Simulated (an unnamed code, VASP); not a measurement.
# Te2Pt: VASP beside the unnamed code, part 2 of 3

Wanted: the spread between two codes on one cell, functional and k mesh. The cell is taken from a series of runs on this material, whose earlier steps may have relaxed, scaled, displaced or heated it; both programs get it as it stands.

VASP 6.6.1 and the unnamed code.

So far: The structure; the unnamed code: zone-centre phonons, LDA, pair 1.

## Step 3: VASP: zone-centre phonons, LDA, pair 1

Level of this step: LDA; plane waves and PAW (Pt, Te) (VASP).

The same cell, functional (in two slightly different forms) and mesh now go to VASP, with its own data sets.

Lines of VASP's logs that name or quote its potential files are left out.

INCAR

```
SYSTEM = Te2Pt
PREC = Accurate
ENCUT = 500
EDIFF = 1E-08
NELM = 120
ISMEAR = 0
SIGMA = 0.01
LREAL = .FALSE.
ALGO = Normal
GGA = CA
NBANDS = 17
LASPH = .TRUE.
LORBIT = 11
LWAVE = .FALSE.
LCHARG = .FALSE.
ISIF = 2
LDIPOL = .TRUE.
IDIPOL = 3
DIPOL = 0.5 0.5 0.329
LVHAR = .TRUE.
IBRION = 8
GGA_COMPAT = .FALSE.
EFERMI = MIDGAP
NELMDL = -8
KPAR = 2
```

POSCAR

```
Te2Pt
1.0
    3.9768741803      0.0000000000      0.0000000000
   -1.9884370901      3.4440740678      0.0000000000
    0.0000000000      0.0000000000     30.4240000000
Pt Te
1 2
Direct
    0.0000000000      0.0000000000      0.3286878780
    0.3333333333      0.6666666667      0.3731480934
    0.6666666667      0.3333333333      0.2842276626
```

KPOINTS

```
Automatic mesh
0
Gamma
9 9 1
0 0 0
```

The projector-augmented-wave data sets are Pt and Te (LDA family, release 64).

The run is started by

```bash
$ mpirun -np 2 vasp_std
```

Numbers of over 12 decimals in the logs are rounded to 6 here.

The log of the run:

```text
[banner, memory and clock lines left out]
running    2 mpi-ranks, on    1 nodes
 distrk:  each k-point on    1 cores,    2 groups
 distr:  one band on    1 cores,    1 groups

 POSCAR found type information on POSCAR PtTe
 POSCAR found :  2 types and       3 ions
 LDA part: xc-table for (Slater(with rela. corr.)+CA(PZ))
 , standard interpolation
 POSCAR, INCAR and KPOINTS ok, starting setup
 FFT: planning ... GRIDC
 FFT: planning ... GRID_SOFT
 FFT: planning ... GRID
 WAVECAR not read
 entering main loop
       N       E                     dE             d eps       ncg     rms          rms(c)
DAV:   1     0.161731982917E+03    0.16173E+03   -0.62691E+03   408   0.852E+02
DAV:   2     0.120604937698E+01   -0.16053E+03   -0.15165E+03   687   0.146E+02
DAV:   3    -0.162085164597E+02   -0.17415E+02   -0.17305E+02   505   0.615E+01
DAV:   4    -0.165411050038E+02   -0.33259E+00   -0.33235E+00   613   0.101E+01
DAV:   5    -0.165467760850E+02   -0.56711E-02   -0.56709E-02   637   0.128E+00
DAV:   6    -0.165468557778E+02   -0.79693E-04   -0.79692E-04   591   0.110E-01
DAV:   7    -0.165468591260E+02   -0.33483E-05   -0.33482E-05   678   0.203E-02
DAV:   8    -0.165468592236E+02   -0.97531E-07   -0.97571E-07   600   0.237E-03    0.126E+01
DAV:   9    -0.161269837208E+02    0.41988E+00   -0.26718E+00   434   0.140E+01    0.771E+00
DAV:  10    -0.160397815729E+02    0.87202E-01   -0.10533E+00   471   0.940E+00    0.300E+00
DAV:  11    -0.159613270247E+02    0.78455E-01   -0.16025E-01   508   0.382E+00    0.718E-01
DAV:  12    -0.159585496497E+02    0.27774E-02   -0.43375E-02   506   0.151E+00    0.293E-01
DAV:  13    -0.159585430004E+02    0.66493E-05   -0.18874E-03   545   0.317E-01    0.276E-01
DAV:  14    -0.159586401188E+02   -0.97118E-04   -0.10728E-04   516   0.658E-02    0.105E-01
[...]
DAV:  25    -0.159588210744E+02   -0.50016E-06   -0.20882E-08   438   0.889E-04    0.624E-04
DAV:  26    -0.159588212204E+02   -0.14602E-06   -0.18888E-09   468   0.400E-04    0.358E-04
DAV:  27    -0.159588213949E+02   -0.17450E-06   -0.10249E-09   406   0.167E-04    0.523E-05
DAV:  28    -0.159588215468E+02   -0.15196E-06   -0.71488E-10   435   0.112E-04    0.347E-04
DAV:  29    -0.159588215778E+02   -0.30946E-07    0.13119E-10   440   0.464E-05    0.155E-04
DAV:  30    -0.159588216072E+02   -0.29434E-07    0.27142E-10   395   0.444E-05    0.414E-05
DAV:  31    -0.159588216197E+02   -0.12437E-07    0.32208E-10   401   0.339E-05    0.287E-05
DAV:  32    -0.159588216257E+02   -0.59983E-08    0.35648E-10   374   0.196E-05
   1 F= -.15958822E+02 E0= -.15958822E+02  d E =0.000000E+00
 Linear response reoptimize wavefunctions to high precision
DAV:   1    -0.159588216277E+02   -0.20987E-08    0.37186E-10   394   0.672E-06
DAV:   2    -0.159588216278E+02   -0.50022E-10    0.37707E-10   374   0.211E-06
 Linear response DOF=           4
 Linear response progress:
  Degree of freedom:   1/  4
       N       E                     dE             d eps       ncg     rms          rms(c)
RMM:   1    -0.256767846467E+00   -0.25677E+00   -0.25526E-01  1556   0.330E+00
RMM:   2    -0.251522963193E+00    0.52449E-02   -0.68750E-03  1296   0.492E-01    0.187E-01
RMM:   3    -0.251452510616E+00    0.70453E-04   -0.34360E-04  1310   0.118E-01    0.113E-01
RMM:   4    -0.251925401979E+00   -0.47289E-03   -0.56040E-04  1357   0.129E-01    0.186E-02
RMM:   5    -0.251874471521E+00    0.50930E-04   -0.35447E-05  1367   0.368E-02    0.820E-03
RMM:   6    -0.251873355916E+00    0.11156E-05   -0.48557E-06  1422   0.119E-02    0.216E-03
RMM:   7    -0.251862473559E+00    0.10882E-04   -0.65314E-07  1464   0.431E-03    0.157E-03
RMM:   8    -0.251855758997E+00    0.67146E-05   -0.37435E-07  1459   0.149E-03    0.590E-04
RMM:   9    -0.251851566636E+00    0.41924E-05   -0.44526E-07  1481   0.990E-04    0.248E-04
RMM:  10    -0.251852205191E+00   -0.63855E-06   -0.27637E-07  1465   0.502E-04    0.506E-05
RMM:  11    -0.251852671644E+00   -0.46645E-06   -0.18079E-07  1537   0.133E-04    0.116E-05
RMM:  12    -0.251852783010E+00   -0.11137E-06   -0.46829E-08  1511   0.295E-05    0.471E-06
RMM:  13    -0.251852813493E+00   -0.30483E-07   -0.19794E-08  1559   0.162E-05    0.382E-06
RMM:  14    -0.251852785762E+00    0.27731E-07   -0.35311E-09  1488   0.704E-06    0.173E-06
RMM:  15    -0.251852774963E+00    0.10799E-07    0.80628E-10  1405   0.525E-06    0.306E-07
RMM:  16    -0.251852777281E+00   -0.23178E-08    0.11402E-10  1166   0.391E-06    0.178E-07
 first order change of Fermi-energy   0.11317E-02
 force on displaced ion       1 direction 1 : -13.296   0.000   0.000
 Linear response progress:
  Degree of freedom:   2/  4
       N       E                     dE             d eps       ncg     rms          rms(c)
RMM:   1    -0.316582959759E+00   -0.31658E+00   -0.42575E-01   912   0.348E+00
RMM:   2    -0.285656010430E+00    0.30927E-01   -0.19367E-02   719   0.741E-01    0.403E-01
RMM:   3    -0.277959816300E+00    0.76962E-02   -0.38421E-02   737   0.712E-01    0.279E-01
RMM:   4    -0.274052990004E+00    0.39068E-02   -0.40113E-03   680   0.255E-01    0.904E-02
RMM:   5    -0.274335975379E+00   -0.28299E-03   -0.41352E-04   708   0.864E-02    0.374E-02
RMM:   6    -0.274422747877E+00   -0.86772E-04   -0.12125E-05   722   0.203E-02    0.269E-02
RMM:   7    -0.274603261416E+00   -0.18051E-03   -0.24906E-05   721   0.193E-02    0.559E-03
RMM:   8    -0.274612857420E+00   -0.95960E-05   -0.65645E-07   738   0.372E-03    0.438E-03
RMM:   9    -0.274665390498E+00   -0.52533E-04   -0.61312E-06   719   0.679E-03    0.217E-03
RMM:  10    -0.274689486016E+00   -0.24096E-04   -0.83648E-07   739   0.288E-03    0.968E-04
RMM:  11    -0.274709619808E+00   -0.20134E-04   -0.77158E-07   728   0.183E-03    0.788E-04
RMM:  12    -0.274725301368E+00   -0.15682E-04   -0.11798E-06   744   0.185E-03    0.292E-04
RMM:  13    -0.274726862876E+00   -0.15615E-05   -0.12314E-07   769   0.116E-03    0.218E-04
RMM:  14    -0.274726904502E+00   -0.41626E-07   -0.16669E-06   772   0.567E-04    0.131E-04
RMM:  15    -0.274725339882E+00    0.15646E-05    0.17388E-07   799   0.586E-04    0.173E-04
RMM:  16    -0.274724709066E+00    0.63082E-06    0.18664E-07   746   0.109E-04    0.973E-05
RMM:  17    -0.274723533979E+00    0.11751E-05    0.33654E-07   782   0.145E-04    0.138E-05
RMM:  18    -0.274723085190E+00    0.44879E-06    0.24323E-07   765   0.649E-05    0.190E-05
RMM:  19    -0.274722711957E+00    0.37323E-06    0.75206E-08   759   0.472E-05    0.749E-06
RMM:  20    -0.274722708779E+00    0.31775E-08    0.95777E-08   719   0.118E-05    0.300E-06
 first order change of Fermi-energy   0.64132E-01
 force on displaced ion       1 direction 3 :  -0.000   0.000 -13.397
 Linear response progress:
  Degree of freedom:   3/  4
       N       E                     dE             d eps       ncg     rms          rms(c)
RMM:   1    -0.433614010579E-01   -0.43361E-01    0.35306E-02  3457   0.109E+00
RMM:   2    -0.428217232278E-01    0.53968E-03   -0.20237E-03  2323   0.237E-01    0.903E-02
RMM:   3    -0.427618486409E-01    0.59875E-04   -0.12342E-04  2314   0.627E-02    0.578E-02
RMM:   4    -0.426890780323E-01    0.72771E-04   -0.27458E-05  2402   0.297E-02    0.903E-03
RMM:   5    -0.426786778749E-01    0.10400E-04   -0.15330E-06  2476   0.729E-03    0.419E-03
RMM:   6    -0.426734093659E-01    0.52685E-05   -0.56909E-07  2482   0.252E-03    0.148E-03
RMM:   7    -0.426727379994E-01    0.67137E-06   -0.25411E-08  2517   0.691E-04    0.587E-04
RMM:   8    -0.426724895589E-01    0.24844E-06   -0.48355E-08  2544   0.263E-04    0.113E-04
RMM:   9    -0.426724729707E-01    0.16588E-07   -0.13069E-08  2535   0.920E-05    0.404E-05
RMM:  10    -0.426724668885E-01    0.60822E-08   -0.17954E-08  2512   0.429E-05    0.703E-06
 first order change of Fermi-energy   0.43972E+00
 force on displaced ion       2 direction 1 :  -7.510  -0.001   0.001
 Linear response progress:
  Degree of freedom:   4/  4
       N       E                     dE             d eps       ncg     rms          rms(c)
RMM:   1    -0.814761327377E-01   -0.81476E-01    0.12283E-02  1124   0.118E+00
RMM:   2    -0.737391029865E-01    0.77370E-02   -0.33272E-03   725   0.325E-01    0.231E-01
RMM:   3    -0.711553640023E-01    0.25837E-02   -0.13549E-02   753   0.407E-01    0.196E-01
RMM:   4    -0.696020613013E-01    0.15533E-02   -0.13174E-03   695   0.149E-01    0.941E-02
RMM:   5    -0.695391036437E-01    0.62958E-04   -0.29520E-04   725   0.683E-02    0.219E-02
RMM:   6    -0.695982016704E-01   -0.59098E-04   -0.73092E-06   730   0.151E-02    0.170E-02
RMM:   7    -0.696889776587E-01   -0.90776E-04   -0.47356E-06   734   0.875E-03    0.300E-03
RMM:   8    -0.697089085097E-01   -0.19931E-04   -0.91057E-07   741   0.307E-03    0.217E-03
RMM:   9    -0.697513020622E-01   -0.42394E-04   -0.17314E-06   709   0.381E-03    0.131E-03
RMM:  10    -0.697914917465E-01   -0.40190E-04   -0.15385E-06   730   0.284E-03    0.972E-04
RMM:  11    -0.697962607160E-01   -0.47690E-05   -0.18057E-07   733   0.688E-04    0.704E-04
RMM:  12    -0.698212046941E-01   -0.24944E-04   -0.11729E-06   760   0.186E-03    0.351E-04
RMM:  13    -0.698209768431E-01    0.22785E-06    0.29996E-09   758   0.344E-04    0.257E-04
RMM:  14    -0.698243675895E-01   -0.33907E-05   -0.58646E-07   785   0.107E-03    0.191E-04
RMM:  15    -0.698245048272E-01   -0.13724E-06   -0.11252E-06   760   0.128E-04    0.150E-04
RMM:  16    -0.698237352773E-01    0.76955E-06   -0.39568E-07   790   0.206E-04    0.430E-05
RMM:  17    -0.698225812111E-01    0.11541E-05    0.15503E-07   814   0.231E-04    0.844E-05
RMM:  18    -0.698223096362E-01    0.27157E-06    0.15736E-07   757   0.464E-05    0.528E-05
RMM:  19    -0.698216154253E-01    0.69421E-06    0.62580E-08   801   0.782E-05    0.150E-05
RMM:  20    -0.698215015899E-01    0.11384E-06   -0.25379E-08   754   0.190E-05    0.125E-05
RMM:  21    -0.698214314658E-01    0.70124E-07   -0.28000E-08   766   0.207E-05    0.427E-06
RMM:  22    -0.698214378127E-01   -0.63469E-08   -0.30907E-09   659   0.659E-06    0.354E-06
 first order change of Fermi-energy   0.36177E+00
 force on displaced ion       2 direction 3 :  -0.000   0.000  -9.444
 Linear response finished
```

Parts of OUTCAR (step 3):

```text
ion  position               nearest neighbor table
   1  0.000  0.000  0.329-   3 2.66   2 2.66   3 2.66   2 2.66   3 2.66   2 2.66
   2  0.333  0.667  0.373-   1 2.66   1 2.66   1 2.66   3 3.55   3 3.55   3 3.55
   3  0.667  0.333  0.284-   1 2.66   1 2.66   1 2.66   2 3.55   2 3.55   2 3.55

  LATTYP: Found a hexagonal cell.
 ALAT       =     3.9768741803
 C/A-ratio  =     7.6502294568

 Subroutine GETGRP returns: Found 12 space group operations
 (whereof  6 operations were pure point group operations)

The static configuration has the point symmetry C_3v.
 The point group associated with its full space group is D_3d.

 Found     12 irreducible k-points:

   k-points           NKPTS =     12   k-points in BZ     NKDIM =     12   number of bands    NBANDS=     17

   dimension x,y,z NGX =    30 NGY =   30 NGZ =  224
   dimension x,y,z NGXF=    60 NGYF=   60 NGZF=  448

   ENCUT  =  500.0 eV  36.75 Ry    6.06 a.u.   7.25  7.25 55.47*2*pi/ulx,y,z

   NELECT =      22.0000    total number of electrons

 k-points in reciprocal lattice and weights: Automatic mesh
   0.00000000  0.00000000  0.00000000       0.012
   0.11111111 -0.00000000  0.00000000       0.074
   0.22222222 -0.00000000  0.00000000       0.074
   0.33333333 -0.00000000  0.00000000       0.074
   0.44444444 -0.00000000  0.00000000       0.074
   0.11111111  0.11111111  0.00000000       0.074
   0.22222222  0.11111111  0.00000000       0.148
   0.33333333  0.11111111  0.00000000       0.148
   0.44444444  0.11111111  0.00000000       0.074
   0.22222222  0.22222222  0.00000000       0.074
   0.33333333  0.22222222  0.00000000       0.148
   0.33333333  0.33333333  0.00000000       0.025

 dipolmoment           0.000000      0.000000      0.000000 electrons x Angstroem

 average (electrostatic) potential at core
       1 -77.2704       2 -97.9959       3 -97.9959

  Total       -0.6538591     -0.6538591      0.0791186     -0.0000000     -0.0000000      0.0000000
  in kB       -2.5139931     -2.5139931      0.3041994     -0.0000000     -0.0000000      0.0000000
  external PRESSURE =      -1.5745956 kB  Pullay stress =       0.0000000 kB

  energy-cutoff  :      500.00
  volume of cell :      416.71
      direct lattice vectors                 reciprocal lattice vectors
     3.976874180  0.000000000  0.000000000     0.251453769  0.145176901  0.000000000
    -1.988437090  3.444074068  0.000000000     0.000000000  0.290353802  0.000000000
     0.000000000  0.000000000 30.424000000     0.000000000  0.000000000  0.032868788

 POSITION                                       TOTAL-FORCE (eV/Angst)
 -----------------------------------------------------------------------------------
      0.00000      0.00000     10.00000         0.000000      0.000000     -0.000000
     -0.00000      2.29605     11.35266         0.000000     -0.000000      0.034804
      1.98844      1.14802      8.64734        -0.000000      0.000000     -0.034804
 -----------------------------------------------------------------------------------
    total drift:                               -0.000000     -0.000000     -0.000003

 Eigenvectors and eigenvalues of the dynamical matrix
 ----------------------------------------------------

   1 f  =    5.509283 THz    34.615844 2PiTHz  183.769889 cm-1    22.784552 meV
             X         Y         Z           dx          dy          dz
      0.000000  0.000000 10.000000     0.000000   -0.000000    0.743681
     -0.000000  2.296049 11.352658    -0.000000    0.000000   -0.472725
      1.988437  1.148025  8.647342    -0.000000    0.000000   -0.472725

   2 f  =    5.421634 THz    34.065129 2PiTHz  180.846234 cm-1    22.422065 meV
             X         Y         Z           dx          dy          dz
      0.000000  0.000000 10.000000    -0.500777   -0.562049    0.000000
     -0.000000  2.296049 11.352658     0.309648    0.347534    0.000000
      1.988437  1.148025  8.647342     0.309648    0.347534   -0.000000

   3 f  =    5.421634 THz    34.065129 2PiTHz  180.846234 cm-1    22.422065 meV
             X         Y         Z           dx          dy          dz
      0.000000  0.000000 10.000000     0.562049   -0.500777   -0.000000
     -0.000000  2.296049 11.352658    -0.347534    0.309648    0.000000
      1.988437  1.148025  8.647342    -0.347534    0.309648    0.000000

   4 f  =    4.755368 THz    29.878859 2PiTHz  158.622007 cm-1    19.666614 meV
             X         Y         Z           dx          dy          dz
      0.000000  0.000000 10.000000    -0.000000   -0.000000    0.000000
     -0.000000  2.296049 11.352658     0.000000    0.000000   -0.707107
      1.988437  1.148025  8.647342    -0.000000    0.000000    0.707107

   5 f  =    4.003795 THz    25.156586 2PiTHz  133.552226 cm-1    16.558358 meV
             X         Y         Z           dx          dy          dz
      0.000000  0.000000 10.000000    -0.000000   -0.000000   -0.000000
     -0.000000  2.296049 11.352658     0.470398    0.527945    0.000000
      1.988437  1.148025  8.647342    -0.470398   -0.527945   -0.000000

   6 f  =    4.003795 THz    25.156586 2PiTHz  133.552226 cm-1    16.558358 meV
             X         Y         Z           dx          dy          dz
      0.000000  0.000000 10.000000     0.000000    0.000000    0.000000
     -0.000000  2.296049 11.352658     0.527945   -0.470398    0.000000
      1.988437  1.148025  8.647342    -0.527945    0.470398   -0.000000

   7 f/i=    0.000451 THz     0.002832 2PiTHz    0.015033 cm-1     0.001864 meV
             X         Y         Z           dx          dy          dz
      0.000000  0.000000 10.000000    -0.654023    0.074689   -0.000000
     -0.000000  2.296049 11.352658    -0.528858    0.060395   -0.000000
      1.988437  1.148025  8.647342    -0.528858    0.060395   -0.000000

   8 f/i=    0.000451 THz     0.002832 2PiTHz    0.015033 cm-1     0.001864 meV
             X         Y         Z           dx          dy          dz
      0.000000  0.000000 10.000000    -0.074689   -0.654023   -0.000000
     -0.000000  2.296049 11.352658    -0.060395   -0.528858   -0.000000
      1.988437  1.148025  8.647342    -0.060395   -0.528858   -0.000000

   9 f/i=    0.076016 THz     0.477623 2PiTHz    2.535623 cm-1     0.314377 meV
             X         Y         Z           dx          dy          dz
      0.000000  0.000000 10.000000     0.000000    0.000000   -0.668535
     -0.000000  2.296049 11.352658     0.000000    0.000000   -0.525862
      1.988437  1.148025  8.647342     0.000000    0.000000   -0.525862

 ELASTIC MODULI CONTR FROM IONIC RELAXATION (kBar)
 Direction    XX          YY          ZZ          XY          YZ          ZX
 --------------------------------------------------------------------------------
 XX        -133.6755    -75.7287   -132.4209     -0.0000     59.0222      0.0000
 YY         -75.7287   -133.6755   -132.4209     -0.0000    -59.0222     -0.0000
 ZZ        -132.4209   -132.4209   -167.4780     -0.0000      0.0000      0.0000
 XY          -0.0000     -0.0000     -0.0000    -28.9734     -0.0000     54.1807
 YZ          59.0222    -59.0222      0.0000     -0.0000   -120.2353     -0.0000
 ZX           0.0000     -0.0000      0.0000     54.1807     -0.0000   -101.3186
 --------------------------------------------------------------------------------

 vacuum level on the upper side and lower side of the slab         2.316         2.316
```

The gap is read on the k-mesh alone, so it is an upper bound where the band edges lie off the mesh. Energies printed during the response cycles are not total energies of the cell.

## Step 4: Comparison

Known differences besides the potentials themselves: the two LDA forms differ slightly; fixed occupations in the unnamed code, narrow Gaussian smearing in VASP; the unnamed code cuts the interaction across the vacuum, VASP repeats the sheet with a dipole correction (LDIPOL); the data sets hold 50 valence electrons in the unnamed code (on its PAW soft_1 files) and 22 in VASP; the cutoff is 420 eV in the unnamed code and 500 eV in VASP; VASP's log shows a relativistic correction to its local exchange, the unnamed code's none. Total energies have different zeros and are not compared.

The two programs side by side:

```
                  quantity  unnamed  VASP  difference
optical mode 1 to 2 (cm⁻¹)   133.1  133.6     -0.31 %
     optical mode 3 (cm⁻¹)   157.9  158.6     -0.45 %
optical mode 4 to 5 (cm⁻¹)   180.6  180.8     -0.16 %
     optical mode 6 (cm⁻¹)   183.4  183.8     -0.18 %
```

Modes are paired by rising frequency, not by their patterns, so a pair may set unlike modes beside each other; they are those without the splitting of longitudinal modes. Where the cell holds vacuum, a pressure given here is an average over it and none of the material.

## Rerun: the dipole correction in a response run

The input of VASP's phonon run in step 3 combines linear response (IBRION = 8) with the dipole correction (LDIPOL). VASP doesn't warn of that, but in this version the combination can spoil the modes that move atoms along the normal.

The rerun leaves the dipole correction out. Changes to INCAR:

```diff
-LDIPOL = .TRUE.
-IDIPOL = 3
-DIPOL = 0.5 0.5 0.329
-LVHAR = .TRUE.
-KPAR = 2
+KPAR = 4
```

KPAR shares the k points among the ranks. The runs of the test:

| run | LDIPOL |
| --- | --- |
| first run | on |
| rerun | off |
| finite displacements | on |

The modes in cm⁻¹, with imaginary ones negative and each column sorted, so that a row need not be the same vibration throughout:

| no. | first run | rerun | finite displacements | unnamed code, unchanged |
| --- | --- | --- | --- | --- |
| 1 | -2.5 | 0.0 | 0.0 | 0.0 |
| 2 | 0.0 | 0.0 | 0.0 | 0.0 |
| 3 | 0.0 | 0.0 | 0.0 | 0.0 |
| 4 | 133.6 | 133.6 | 133.5 | 133.1 |
| 5 | 133.6 | 133.6 | 133.5 | 133.1 |
| 6 | 158.6 | 158.6 | 158.5 | 157.9 |
| 7 | 180.8 | 180.8 | 180.9 | 180.6 |
| 8 | 180.8 | 180.8 | 180.9 | 180.6 |
| 9 | 183.8 | 183.8 | 183.9 | 183.4 |

Finite displacements (IBRION = 6) are an independent check, and do work with the dipole correction. Row by row, the rerun and that check differ by at most 0.1 cm⁻¹. The first run was on 2 MPI ranks of Intel Xeon Platinum 8488C (Sapphire Rapids), shared host. The new runs used another build of VASP 6.6.1, on 4 MPI ranks of AMD EPYC (Zen 3) in a virtual machine, shared host.

Row by row, the first run and the rerun differ by at most 2.6 cm⁻¹. Row by row, the rerun and the unnamed code differ by at most 0.7 cm⁻¹. The other numbers above are still those of the first settings.

(Part 2 of 3 ends here.)

[Lines on the potential files, build, host, timing and source positions are cut from VASP's logs without a mark.]

[Logs are printed without paths, hosts, clocks, repeated set-up lines and the standing remarks that a program may print on its own settings, such as how far it seeks lower states.]

[Hosts, paths, dates, database ids (printed as entryN), source tags and the programs' standing remarks are cut or masked in the printed files.]

[VASP runs that did not converge can be left out without a line of their own.]
